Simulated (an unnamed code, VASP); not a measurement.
## PbO2 in two plane-wave programs

One calculation is typed for both programs; each brings its own data sets. How far apart do they land? The cell is taken from a series of runs on this material, whose earlier steps may have relaxed, scaled, displaced or heated it; both programs get it as it stands.

Calculated with the unnamed code; plane waves, with VASP 6.6.1 beside it; PBE.

## 1. Set-up

The cell holds 3 atoms: 1 Pb and 2 O. Its edges and angles: a = 3.273 Å, b = 3.273 Å, c = 28.700 Å, α = 90.0°, β = 90.0°, γ = 120.0°. Vacuum lies along c.

## 2. VASP: zone-centre phonons, PBE

Second derivatives magnify differences that forces hide, and they need a tight electronic threshold.

Lines of VASP's logs that name or quote its potential files are left out.

Input file INCAR:

```
SYSTEM = PbO2
PREC = Accurate
ENCUT = 600
EDIFF = 1E-08
NELM = 120
ISMEAR = 1
SIGMA = 0.15
LREAL = .FALSE.
ALGO = Normal
GGA = PE
NBANDS = 19
LORBIT = 11
LWAVE = .FALSE.
LCHARG = .FALSE.
ISIF = 2
LDIPOL = .TRUE.
IDIPOL = 3
DIPOL = 0.5 0.5 0.348
LVHAR = .TRUE.
IBRION = 8
LASPH = .TRUE.
GGA_COMPAT = .FALSE.
NELMDL = -8
KPAR = 2
```

Input file POSCAR:

```
PbO2
1.0
    3.2725003306      0.0000000000      0.0000000000
   -1.6362501653      2.8340684201      0.0000000000
    0.0000000000      0.0000000000     28.7000000000
Pb O
1 2
Direct
    0.3333333333      0.6666666667      0.3484320557
    0.6666666667      0.3333333333      0.3933859536
    0.6666666667      0.3333333333      0.3034781579
```

Input file KPOINTS:

```
Automatic mesh
0
Gamma
18 18 1
0 0 0
```

The projector-augmented-wave data sets are Pb_d and O (PBE family, release 64).

Run with:

```console
$ mpirun -np 2 vasp_std
```

Numbers of over 12 decimals in the logs are rounded to 6 here.

The log of the run:

```text
[banner, memory and clock lines left out]
running    2 mpi-ranks, on    1 nodes
 distrk:  each k-point on    1 cores,    2 groups
 distr:  one band on    1 cores,    1 groups

 POSCAR found type information on POSCAR PbO
 POSCAR found :  2 types and       3 ions
 LDA part: xc-table for (Slater+PW92), standard interpolation
 POSCAR, INCAR and KPOINTS ok, starting setup
 FFT: planning ... GRIDC
 FFT: planning ... GRID_SOFT
 FFT: planning ... GRID
 WAVECAR not read
 entering main loop
       N       E                     dE             d eps       ncg     rms          rms(c)
DAV:   1     0.293810883140E+03    0.29381E+03   -0.11070E+04  1438   0.116E+03
DAV:   2     0.241668929091E+02   -0.26964E+03   -0.26166E+03  1960   0.302E+02
DAV:   3    -0.157349010053E+02   -0.39902E+02   -0.39144E+02  1710   0.137E+02
DAV:   4    -0.172010934458E+02   -0.14662E+01   -0.14562E+01  1956   0.378E+01
DAV:   5    -0.172335853450E+02   -0.32492E-01   -0.32488E-01  1731   0.499E+00
DAV:   6    -0.172351481508E+02   -0.15628E-02   -0.15628E-02  2108   0.117E+00
DAV:   7    -0.172351745170E+02   -0.26366E-04   -0.26367E-04  1864   0.103E-01
DAV:   8    -0.172351754726E+02   -0.95560E-06   -0.95509E-06  2146   0.191E-02    0.909E+00
DAV:   9    -0.146474563787E+02    0.25877E+01   -0.15112E+01  2221   0.445E+01    0.361E+00
DAV:  10    -0.145735597452E+02    0.73897E-01   -0.87745E-01  1565   0.102E+01    0.194E+00
DAV:  11    -0.145557854801E+02    0.17774E-01   -0.33725E-01  1856   0.496E+00    0.759E-01
DAV:  12    -0.145465490797E+02    0.92364E-02   -0.34782E-02  2097   0.228E+00    0.225E-01
DAV:  13    -0.145476430797E+02   -0.10940E-02   -0.73457E-03  1769   0.601E-01    0.744E-02
DAV:  14    -0.145477652163E+02   -0.12214E-03   -0.25797E-04  1818   0.139E-01    0.338E-02
[...]
DAV:  21    -0.145481936004E+02   -0.90202E-06   -0.39276E-08  1536   0.920E-04    0.217E-04
DAV:  22    -0.145481940115E+02   -0.41111E-06   -0.39325E-08  1450   0.987E-04    0.336E-04
DAV:  23    -0.145481944886E+02   -0.47712E-06   -0.21990E-08  1482   0.122E-03    0.181E-04
DAV:  24    -0.145481946444E+02   -0.15577E-06   -0.21685E-09  1464   0.558E-04    0.603E-05
DAV:  25    -0.145481948187E+02   -0.17429E-06   -0.19577E-09  1174   0.360E-04    0.284E-05
DAV:  26    -0.145481948433E+02   -0.24619E-07    0.17879E-12  1539   0.124E-04    0.150E-05
DAV:  27    -0.145481948882E+02   -0.44849E-07   -0.99199E-11  1367   0.111E-04    0.823E-06
DAV:  28    -0.145481948925E+02   -0.43415E-08    0.13117E-10  1424   0.738E-05
   1 F= -.14548195E+02 E0= -.14550136E+02  d E =0.582223E-02
 Linear response reoptimize wavefunctions to high precision
DAV:   1    -0.145481948999E+02   -0.73642E-08    0.11174E-10  1206   0.541E-05
DAV:   2    -0.145481948998E+02    0.29104E-10    0.13382E-10  1435   0.186E-05
 Linear response DOF=           4
 Linear response progress:
  Degree of freedom:   1/  4
       N       E                     dE             d eps       ncg     rms          rms(c)
RMM:   1    -0.313252210601E+00   -0.31325E+00    0.57958E-02  8200   0.655E+00
RMM:   2    -0.315056633540E+00   -0.18044E-02   -0.26110E-02  9783   0.155E+00    0.889E-02
RMM:   3    -0.314824729158E+00    0.23190E-03   -0.26548E-03 10663   0.427E-01    0.500E-02
RMM:   4    -0.314077061640E+00    0.74767E-03   -0.29866E-04 10826   0.152E-01    0.118E-02
RMM:   5    -0.313937848417E+00    0.13921E-03   -0.37593E-05 11018   0.545E-02    0.476E-03
RMM:   6    -0.313929621651E+00    0.82268E-05   -0.72420E-06 11276   0.238E-02    0.117E-03
RMM:   7    -0.313938643751E+00   -0.90221E-05   -0.17451E-06 11520   0.102E-02    0.602E-04
RMM:   8    -0.313948079805E+00   -0.94361E-05   -0.57074E-07 11457   0.478E-03    0.712E-05
RMM:   9    -0.313946839043E+00    0.12408E-05   -0.16721E-08 11848   0.201E-03    0.401E-05
RMM:  10    -0.313947235337E+00   -0.39629E-06   -0.78811E-09 11749   0.101E-03    0.165E-05
RMM:  11    -0.313947158447E+00    0.76890E-07   -0.62956E-08 11861   0.569E-04    0.774E-06
RMM:  12    -0.313947224529E+00   -0.66082E-07    0.22948E-09 12005   0.344E-04    0.635E-06
RMM:  13    -0.313947355582E+00   -0.13105E-06   -0.29650E-08 11890   0.236E-04    0.108E-06
RMM:  14    -0.313947348947E+00    0.66353E-08   -0.21800E-08 11906   0.175E-04    0.182E-06
 first order change of Fermi-energy   0.25523E-04
 force on displaced ion       1 direction 1 :  -7.572  -0.000   0.000
 Linear response progress:
  Degree of freedom:   2/  4
       N       E                     dE             d eps       ncg     rms          rms(c)
RMM:   1    -0.407601424178E+00   -0.40760E+00    0.17659E-01  2384   0.721E+00
RMM:   2    -0.394869937669E+00    0.12731E-01   -0.50162E-02  2455   0.182E+00    0.105E+00
RMM:   3    -0.461842443321E+00   -0.66973E-01   -0.15218E-01  2776   0.223E+00    0.271E+00
RMM:   4    -0.364933312049E+00    0.96909E-01   -0.59945E-02  2616   0.160E+00    0.481E-01
RMM:   5    -0.361031209182E+00    0.39021E-02   -0.20521E-02  2563   0.997E-01    0.702E-02
RMM:   6    -0.361472199255E+00   -0.44099E-03   -0.13502E-03  2335   0.454E-01    0.493E-02
RMM:   7    -0.361899310107E+00   -0.42711E-03   -0.15527E-03  2518   0.244E-01    0.398E-02
RMM:   8    -0.361860386179E+00    0.38924E-04   -0.70304E-04  2444   0.147E-01    0.808E-03
RMM:   9    -0.361932740677E+00   -0.72354E-04   -0.21462E-04  2567   0.776E-02    0.598E-03
RMM:  10    -0.362019272265E+00   -0.86532E-04   -0.56866E-05  2549   0.438E-02    0.245E-03
RMM:  11    -0.362073050123E+00   -0.53778E-04   -0.33394E-05  2515   0.274E-02    0.806E-04
RMM:  12    -0.362086808254E+00   -0.13758E-04   -0.10335E-05  2568   0.147E-02    0.127E-03
RMM:  13    -0.362083629179E+00    0.31791E-05   -0.44034E-06  2615   0.934E-03    0.556E-04
RMM:  14    -0.362075674151E+00    0.79550E-05   -0.17342E-06  2555   0.444E-03    0.307E-04
RMM:  15    -0.362063412231E+00    0.12262E-04   -0.62618E-07  2601   0.271E-03    0.174E-04
RMM:  16    -0.362060405943E+00    0.30063E-05   -0.71203E-07  2654   0.150E-03    0.143E-04
RMM:  17    -0.362057118471E+00    0.32875E-05   -0.43699E-08  2631   0.916E-04    0.118E-04
RMM:  18    -0.362054199504E+00    0.29190E-05   -0.26948E-07  2641   0.676E-04    0.375E-05
RMM:  19    -0.362053847476E+00    0.35203E-06   -0.11910E-07  2733   0.402E-04    0.258E-05
RMM:  20    -0.362053640199E+00    0.20728E-06   -0.10933E-07  2646   0.301E-04    0.871E-06
RMM:  21    -0.362053469005E+00    0.17119E-06   -0.26209E-08  2728   0.222E-04    0.246E-06
RMM:  22    -0.362053457692E+00    0.11313E-07   -0.34927E-08  2729   0.177E-04    0.686E-07
RMM:  23    -0.362053455380E+00    0.23115E-08   -0.31356E-08  2604   0.153E-04    0.560E-07
 first order change of Fermi-energy   0.11802E+00
 force on displaced ion       1 direction 3 :   0.000  -0.000 -25.480
 Linear response progress:
  Degree of freedom:   3/  4
       N       E                     dE             d eps       ncg     rms          rms(c)
RMM:   1    -0.360844522944E+00   -0.36084E+00    0.27987E-01 14031   0.391E+00
RMM:   2    -0.356837533993E+00    0.40070E-02   -0.97575E-03  9706   0.906E-01    0.169E-01
RMM:   3    -0.357878964341E+00   -0.10414E-02   -0.18680E-03 10550   0.401E-01    0.913E-02
RMM:   4    -0.359222871577E+00   -0.13439E-02   -0.43475E-04  9486   0.168E-01    0.130E-02
RMM:   5    -0.359142902318E+00    0.79969E-04   -0.81599E-05 11553   0.748E-02    0.473E-03
RMM:   6    -0.359137269573E+00    0.56327E-05   -0.15963E-05 11703   0.293E-02    0.400E-03
RMM:   7    -0.359140525992E+00   -0.32564E-05   -0.33354E-06 12156   0.127E-02    0.904E-04
RMM:   8    -0.359154944840E+00   -0.14419E-04   -0.59016E-07 11370   0.495E-03    0.281E-04
RMM:   9    -0.359156108475E+00   -0.11636E-05   -0.13357E-07 12259   0.206E-03    0.720E-05
RMM:  10    -0.359156462630E+00   -0.35416E-06   -0.45349E-08 12486   0.876E-04    0.349E-05
RMM:  11    -0.359156290142E+00    0.17249E-06   -0.48649E-09 11966   0.438E-04    0.103E-05
RMM:  12    -0.359156441211E+00   -0.15107E-06   -0.33681E-08 12713   0.216E-04    0.390E-06
RMM:  13    -0.359156451502E+00   -0.10290E-07    0.14514E-08 12683   0.114E-04    0.127E-06
RMM:  14    -0.359156453458E+00   -0.19560E-08   -0.12276E-08 12106   0.758E-05    0.872E-07
 first order change of Fermi-energy  -0.94277E-04
 force on displaced ion       2 direction 1 :  -1.637  -0.001  -0.001
 Linear response progress:
  Degree of freedom:   4/  4
       N       E                     dE             d eps       ncg     rms          rms(c)
RMM:   1    -0.422890047326E+00   -0.42289E+00    0.93701E-02  3300   0.440E+00
RMM:   2    -0.391675169658E+00    0.31215E-01   -0.19488E-02  2467   0.115E+00    0.579E-01
RMM:   3    -0.409107713946E+00   -0.17433E-01   -0.41711E-02  2867   0.118E+00    0.124E+00
RMM:   4    -0.387363126859E+00    0.21745E-01   -0.17078E-02  2526   0.782E-01    0.850E-02
RMM:   5    -0.387747428503E+00   -0.38430E-03   -0.10322E-03  2415   0.277E-01    0.347E-02
RMM:   6    -0.388061708274E+00   -0.31428E-03   -0.32170E-04  2647   0.124E-01    0.162E-02
RMM:   7    -0.388117052465E+00   -0.55344E-04   -0.49034E-05  2491   0.482E-02    0.355E-03
RMM:   8    -0.388142823639E+00   -0.25771E-04   -0.65310E-06  2613   0.160E-02    0.150E-03
RMM:   9    -0.388181946546E+00   -0.39123E-04   -0.29914E-06  2358   0.847E-03    0.921E-04
RMM:  10    -0.388203098826E+00   -0.21152E-04   -0.21654E-06  2420   0.582E-03    0.480E-04
RMM:  11    -0.388210703251E+00   -0.76044E-05   -0.90428E-07  2732   0.368E-03    0.250E-04
RMM:  12    -0.388211882637E+00   -0.11794E-05   -0.20428E-07  2677   0.184E-03    0.250E-04
RMM:  13    -0.388210319021E+00    0.15636E-05   -0.20094E-07  2648   0.129E-03    0.790E-05
RMM:  14    -0.388207621793E+00    0.26972E-05    0.99569E-08  2629   0.713E-04    0.443E-05
[...]
RMM:  18    -0.388202293845E+00    0.63481E-06   -0.86939E-08  2675   0.169E-04    0.413E-06
RMM:  19    -0.388202200861E+00    0.92984E-07   -0.25374E-08  2802   0.128E-04    0.219E-06
RMM:  20    -0.388202157892E+00    0.42970E-07   -0.14378E-08  2749   0.987E-05    0.118E-06
RMM:  21    -0.388202174550E+00   -0.16658E-07   -0.24927E-08  2646   0.861E-05    0.129E-06
RMM:  22    -0.388202218431E+00   -0.43882E-07   -0.27550E-08  2818   0.802E-05    0.718E-07
RMM:  23    -0.388202245280E+00   -0.26849E-07   -0.43928E-08  2690   0.759E-05    0.313E-07
RMM:  24    -0.388202260834E+00   -0.15554E-07   -0.34963E-08  2638   0.734E-05    0.144E-07
RMM:  25    -0.388202266131E+00   -0.52973E-08   -0.37717E-08  2495   0.721E-05    0.127E-07
 first order change of Fermi-energy  -0.16506E+01
 force on displaced ion       2 direction 3 :  -0.000   0.000 -10.783
 Linear response finished
```

From OUTCAR (step 2):

```text
ion  position               nearest neighbor table
   1  0.333  0.667  0.348-   3 2.29   3 2.29   3 2.29   2 2.29   2 2.29   2 2.29
   2  0.667  0.333  0.393-   1 2.29   1 2.29   1 2.29
   3  0.667  0.333  0.303-   1 2.29   1 2.29   1 2.29

  LATTYP: Found a hexagonal cell.
 ALAT       =     3.2725003306
 C/A-ratio  =     8.7700525900

 Subroutine GETGRP returns: Found 12 space group operations
 (whereof  6 operations were pure point group operations)

The static configuration has the point symmetry C_3v.
 The point group associated with its full space group is D_3h.

 Found     37 irreducible k-points:

   k-points           NKPTS =     37   k-points in BZ     NKDIM =     37   number of bands    NBANDS=     19

   dimension x,y,z NGX =    28 NGY =   28 NGZ =  240
   dimension x,y,z NGXF=    56 NGYF=   56 NGZF=  480

   ENCUT  =  600.0 eV  44.10 Ry    6.64 a.u.   6.54  6.54 57.32*2*pi/ulx,y,z

   NELECT =      26.0000    total number of electrons

 k-points in reciprocal lattice and weights: Automatic mesh
   0.00000000  0.00000000  0.00000000       0.003
   0.05555556  0.00000000  0.00000000       0.019
   0.11111111  0.00000000  0.00000000       0.019
   0.16666667 -0.00000000  0.00000000       0.019
   0.22222222  0.00000000  0.00000000       0.019
   0.27777778  0.00000000  0.00000000       0.019
   0.33333333  0.00000000  0.00000000       0.019
   0.38888889  0.00000000  0.00000000       0.019
   0.44444444  0.00000000  0.00000000       0.019
[...]
0.33333333  0.27777778  0.00000000       0.037
   0.33333333  0.33333333  0.00000000       0.006

 dipolmoment           0.000000      0.000000     -0.000000 electrons x Angstroem

 average (electrostatic) potential at core
       1-102.4742       2 -80.3558       3 -80.3558

  Total        0.0592765      0.0592765      0.0151965      0.0000000      0.0000000      0.0000000
  in kB        0.3567971      0.3567971      0.0914710      0.0000000      0.0000000      0.0000000
  external PRESSURE =       0.2683550 kB  Pullay stress =       0.0000000 kB

  energy-cutoff  :      600.00
  volume of cell :      266.18
      direct lattice vectors                 reciprocal lattice vectors
     3.272500331  0.000000000  0.000000000     0.305576745  0.176424816  0.000000000
    -1.636250165  2.834068420  0.000000000     0.000000000  0.352849632  0.000000000
     0.000000000  0.000000000 28.700000000     0.000000000  0.000000000  0.034843206

 POSITION                                       TOTAL-FORCE (eV/Angst)
 -----------------------------------------------------------------------------------
     -0.00000      1.88938     10.00000         0.000000     -0.000000      0.000000
      1.63625      0.94469     11.29018        -0.000000      0.000000      0.035682
      1.63625      0.94469      8.70982        -0.000000      0.000000     -0.035682
 -----------------------------------------------------------------------------------
    total drift:                               -0.000001      0.000000     -0.000111

 Eigenvectors and eigenvalues of the dynamical matrix
 ----------------------------------------------------

   1 f  =   15.812683 THz    99.354017 2PiTHz  527.454327 cm-1    65.395972 meV
             X         Y         Z           dx          dy          dz
     -0.000000  1.889379 10.000000    -0.000000    0.000000   -0.000000
      1.636250  0.944689 11.290177     0.000000   -0.000000   -0.707107
      1.636250  0.944689  8.709823     0.000000   -0.000000    0.707107

   2 f  =   10.674098 THz    67.067338 2PiTHz  356.049595 cm-1    44.144504 meV
             X         Y         Z           dx          dy          dz
     -0.000000  1.889379 10.000000    -0.000000    0.000000    0.540134
      1.636250  0.944689 11.290177     0.000000   -0.000000   -0.595086
      1.636250  0.944689  8.709823     0.000000   -0.000000   -0.595086

   3 f  =    8.161078 THz    51.277565 2PiTHz  272.224259 cm-1    33.751491 meV
             X         Y         Z           dx          dy          dz
     -0.000000  1.889379 10.000000    -0.366185   -0.000001   -0.000000
      1.636250  0.944689 11.290177     0.657993    0.000002    0.000000
      1.636250  0.944689  8.709823     0.657993    0.000002    0.000000

   4 f  =    8.161078 THz    51.277565 2PiTHz  272.224259 cm-1    33.751491 meV
             X         Y         Z           dx          dy          dz
     -0.000000  1.889379 10.000000     0.000001   -0.366185    0.000000
      1.636250  0.944689 11.290177    -0.000002    0.657993   -0.000000
      1.636250  0.944689  8.709823    -0.000002    0.657993   -0.000000

   5 f/i=    0.003737 THz     0.023478 2PiTHz    0.124641 cm-1     0.015454 meV
             X         Y         Z           dx          dy          dz
     -0.000000  1.889379 10.000000    -0.598619   -0.712435   -0.000000
      1.636250  0.944689 11.290177    -0.166571   -0.198241   -0.000000
      1.636250  0.944689  8.709823    -0.166571   -0.198241   -0.000000

   6 f/i=    0.003737 THz     0.023478 2PiTHz    0.124641 cm-1     0.015454 meV
             X         Y         Z           dx          dy          dz
     -0.000000  1.889379 10.000000    -0.712435    0.598619   -0.000000
      1.636250  0.944689 11.290177    -0.198241    0.166571   -0.000000
      1.636250  0.944689  8.709823    -0.198241    0.166571   -0.000000

   7 f/i=    2.120983 THz    13.326530 2PiTHz   70.748383 cm-1     8.771678 meV
             X         Y         Z           dx          dy          dz
     -0.000000  1.889379 10.000000    -0.000000    0.000000    0.841579
      1.636250  0.944689 11.290177    -0.000000    0.000000    0.381932
      1.636250  0.944689  8.709823     0.000000   -0.000000    0.381932

   8 f/i=    2.768685 THz    17.396159 2PiTHz   92.353383 cm-1    11.450355 meV
             X         Y         Z           dx          dy          dz
     -0.000000  1.889379 10.000000     0.000000   -0.000000    0.000000
      1.636250  0.944689 11.290177    -0.000015   -0.707107    0.000000
      1.636250  0.944689  8.709823     0.000015    0.707107    0.000000

   9 f/i=    2.768685 THz    17.396159 2PiTHz   92.353383 cm-1    11.450355 meV
             X         Y         Z           dx          dy          dz
     -0.000000  1.889379 10.000000     0.000000    0.000000    0.000000
      1.636250  0.944689 11.290177     0.707107   -0.000015    0.000000
      1.636250  0.944689  8.709823    -0.707107    0.000015    0.000000

 ELASTIC MODULI CONTR FROM IONIC RELAXATION (kBar)
 Direction    XX          YY          ZZ          XY          YZ          ZX
 --------------------------------------------------------------------------------
 XX         -26.8412    -10.3210    -82.2334     -0.0000     -0.0000     -0.0000
 YY         -10.3210    -26.8412    -82.2334      0.0000      0.0000     -0.0000
 ZZ         -82.2334    -82.2334   -363.9361      0.0000     -0.0000     -0.0000
 XY          -0.0000      0.0000      0.0000     -8.2601     -0.0000     -0.0000
 YZ          -0.0000     -0.0000     -0.0000     -0.0000      0.0000     -0.0000
 ZX          -0.0000     -0.0000     -0.0000     -0.0000     -0.0000      0.0000
 --------------------------------------------------------------------------------

 vacuum level on the upper side and lower side of the slab         2.040         2.040
```

Energies printed during the response cycles are not total energies of the cell.

## Going back: the dipole correction in a response run

The input of VASP's phonon run in step 2 combines linear response (IBRION = 8) with the dipole correction (LDIPOL). VASP doesn't warn of that, but in this version the combination can spoil the modes that move atoms along the normal. The modes show it: a free slab can be moved in any direction at no cost, so three of them must be zero, yet only two lie within 10 cm⁻¹ of zero.

The rerun leaves the dipole correction out. Changes to INCAR:

```diff
-LDIPOL = .TRUE.
-IDIPOL = 3
-DIPOL = 0.5 0.5 0.348
-LVHAR = .TRUE.
-KPAR = 2
+KPAR = 8
```

KPAR shares the k points among the ranks. The runs of the test:

| run | LDIPOL |
| --- | --- |
| first run | on |
| rerun | off |
| finite displacements | on |

The modes in cm⁻¹, with imaginary ones negative and each column sorted, so that a row need not be the same vibration throughout:

| no. | first run | rerun | finite displacements |
| --- | --- | --- | --- |
| 1 | -92.4 | -92.3 | -91.4 |
| 2 | -92.4 | -92.3 | -91.4 |
| 3 | -70.7 | -0.1 | -0.1 |
| 4 | -0.1 | -0.1 | -0.1 |
| 5 | -0.1 | 0.0 | 0.0 |
| 6 | 272.2 | 272.2 | 272.3 |
| 7 | 272.2 | 272.2 | 272.3 |
| 8 | 356.0 | 411.1 | 412.5 |
| 9 | 527.5 | 526.8 | 526.4 |

Finite displacements (IBRION = 6) are an independent check, and do work with the dipole correction. Row by row, the rerun and that check differ by at most 1.5 cm⁻¹. Differences are taken before rounding. The first run was on 2 MPI ranks of Intel Xeon Platinum 8375C at 2.90GHz (Ice Lake), shared host. The new runs used another build of VASP 6.6.1, on 8 MPI ranks of AMD EPYC (Zen 3) in a virtual machine, shared host.

Row by row, the first run and the rerun differ most at no. 3 (-70.7 against -0.1 cm⁻¹) and no. 8 (356.0 against 411.1 cm⁻¹). These values supersede the first ones. Other numbers and conclusions above still rest on the first settings, and may be off too.

(Part 1 of 2 ends here.)

[Lines on the potential files, build, host, timing and source positions are cut from VASP's logs without a mark.]

[Logs are printed without paths, hosts, clocks, repeated set-up lines and the standing remarks that a program may print on its own settings, such as how far it seeks lower states.]

[Hosts, paths, dates, database ids (printed as entryN), source tags and the programs' standing remarks are cut or masked in the printed files.]

[VASP runs that did not converge can be left out without a line of their own.]
